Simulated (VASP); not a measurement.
# MgO: supercell bands unfolded

MgO, Fm-3m (no. 225), 8 atoms in the cell. PBE, bands of a supercell unfolded onto the primitive cell; PAW potentials Mg, O (PBE set).

## Input

INCAR.step1:
```
ALGO = Normal
EDIFF = 1E-6
ENCUT = 450
GGA = PE
ISMEAR = 0
KPAR = 2
LASPH = T
LCHARG = F
LREAL = F
LWAVE = F
NBANDS = 11
NELM = 120
PREC = Accurate
SIGMA = 0.02
```

INCAR.step2:
```
ALGO = Normal
EDIFF = 1E-6
ENCUT = 450
GGA = PE
ISMEAR = 0
LASPH = T
LCHARG = F
LREAL = Auto
LWAVE = T
NBANDS = 26
NCORE = 4
NELM = 120
PREC = Accurate
SIGMA = 0.02
```

INCAR.step3, as INCAR.step2 but for:
```
- LWAVE = T
- NCORE = 4
- NELM = 120
+ ISTART = 1
+ LKPROJ = T
+ LWAVE = F
+ NELM = 3
+ NPAR = 1
```

KPOINTS.step1:
```
k-points
0
Gamma
  12 12 6
```

KPOINTS.step2:
```
k-points
0
Gamma
  6 6 6
```

POSCAR.prim:
```
MgO
1.0
    0.0000000000      2.0970013927      2.0970013927
    2.0970013927      0.0000000000      2.0970013927
    2.0970013927      2.0970013927      0.0000000000
Mg O
1 1
Direct
    0.0000000000      0.0000000000      0.0000000000
    0.5000000000      0.5000000000      0.5000000000
```

POSCAR.step1:
```
MgO
1.0
    0.0000000000      2.0970013927      2.0970013927
    2.0970013927      0.0000000000      2.0970013927
    2.0970013927      2.0970013927      0.0000000000
Mg O
1 1
Direct
    0.0000000000      0.0000000000      0.0000000000
    0.5000000000      0.5000000000      0.5000000000
```

POSCAR.step2:
```
MgO
1.0
    0.0000000000      4.1940027854      4.1940027854
    4.1940027854      0.0000000000      4.1940027854
    2.0970013927      2.0970013927      0.0000000000
Mg O
4 4
Direct
    0.0000000000      0.0000000000      0.0000000000
    0.0000000000      0.5000000000      0.0000000000
    0.5000000000      0.0000000000      0.0000000000
    0.5000000000      0.5000000000      0.0000000000
    0.2500000000      0.2500000000      0.5000000000
    0.2500000000      0.7500000000      0.5000000000
    0.7500000000      0.2500000000      0.5000000000
    0.7500000000      0.7500000000      0.5000000000
```

Commands (each step's output is kept before the next begins):
```
cat potpaw_PBE.64/Mg/POTCAR potpaw_PBE.64/O/POTCAR > POTCAR
cp INCAR.step1 INCAR
cp KPOINTS.step1 KPOINTS
cp POSCAR.step1 POSCAR
mpirun -np 4 vasp_std > vasp.out
rm WAVECAR CHG
cp INCAR.step2 INCAR
cp KPOINTS.step2 KPOINTS
cp POSCAR.step2 POSCAR
mpirun -np 4 vasp_std > vasp.out
cp INCAR.step3 INCAR
mpirun -np 1 vasp_std > vasp.out
```

## Result

- Gap after unfolding (eV): 4.86
- Smallest direct gap after unfolding (eV): 4.86
- Mean change of the direct gaps against the primitive cell (eV): 0.000

Levels next to the gap by k point of the primitive cell, with the weight of each level there (of the pseudo-orbitals, which aren't normalised, so it needn't be 1 for a state of one k point):

| k point | Highest filled (eV) | Weight | Lowest empty (eV) | Weight | Gap there in the primitive cell (eV) |
|---|---|---|---|---|---|
| (0, 0, 0) | 3.28 | 0.79 | 8.14 | 1.08 | 4.86 |
| (0.083, 0, 0) | 3.23 | 0.79 | 8.59 | 1.06 | 5.36 |
| (0.083, 0.083, 0) | 3.17 | 0.80 | 8.74 | 1.05 | 5.57 |
| (-0.083, 0.083, 0) | 3.20 | 0.80 | 9.21 | 1.03 | 6.01 |
| (0.167, 0, 0) | 3.10 | 0.80 | 9.56 | 1.02 | 6.46 |
| (0.167, 0.083, 0) | 3.06 | 0.80 | 9.53 | 1.02 | 6.47 |
| (-0.167, 0.083, 0) | 3.08 | 0.80 | 10.17 | 1.00 | 7.09 |
| (0.167, 0.167, 0) | 2.89 | 0.80 | 10.04 | 1.00 | 7.16 |
| (0.25, 0.083, 0.167) | 2.98 | 0.80 | 10.33 | 0.99 | 7.35 |
| (0.25, 0, 0) | 2.93 | 0.80 | 10.49 | 1.00 | 7.56 |
| (0.25, 0.083, 0) | 2.89 | 0.81 | 10.49 | 0.99 | 7.60 |
| (-0.25, 0.083, 0) | 2.91 | 0.80 | 11.02 | 0.99 | 8.11 |
| (-0.167, 0.167, 0) | 2.96 | 0.80 | 11.10 | 0.98 | 8.14 |
| (0.25, 0.167, 0) | 2.71 | 0.81 | 10.88 | 0.98 | 8.16 |
| (-0.333, 0, 0) | 2.77 | 0.81 | 11.06 | 1.01 |  |
| (-0.167, 0.083, 0.167) | 2.83 | 0.81 | 11.25 | 0.98 |  |
| (0.333, 0.083, 0) | 2.70 | 0.81 | 11.21 | 0.99 | 8.51 |
| (-0.417, 0, 0) | 2.66 | 0.81 | 11.24 | 1.01 |  |
| (-0.5, 0, 0) | 2.62 | 0.81 | 11.26 | 1.02 | 8.65 |
| (-0.333, 0.083, 0) | 2.74 | 0.81 | 11.47 | 1.00 | 8.73 |

VASP 6.6.1 took 43 s on 4 cores (Intel Xeon 6975P-C (Granite Rapids)), a shared host.

Checking the settings:

There is a warning in the output of the VASP run above:

```
You have a (more or less) 'small supercell' and for smaller cells
it is recommended to use the reciprocal-space projection scheme!
The real-space optimization is not efficient for small cells and it
is also less accurate ...
Therefore, set LREAL=.FALSE. in the INCAR file.
```

LREAL = Auto evaluates the projectors on a real-space grid. That approximation is meant to save time in large cells, and LREAL = .FALSE. avoids its error.

So the calculation was run again with this line in the INCAR, all else as before:

```
LREAL = .FALSE.
```

The warning no longer appears.

|  | first run | second run |
| --- | --- | --- |
| gap on the k mesh (eV) | 4.86 | 4.86 |

Here the values hardly move, which could only be known by checking.

Both runs used VASP 6.6.1, the later one in a build with local bug fixes. The second took 53 s on one core of an Intel Xeon 6975P-C, on a shared host.
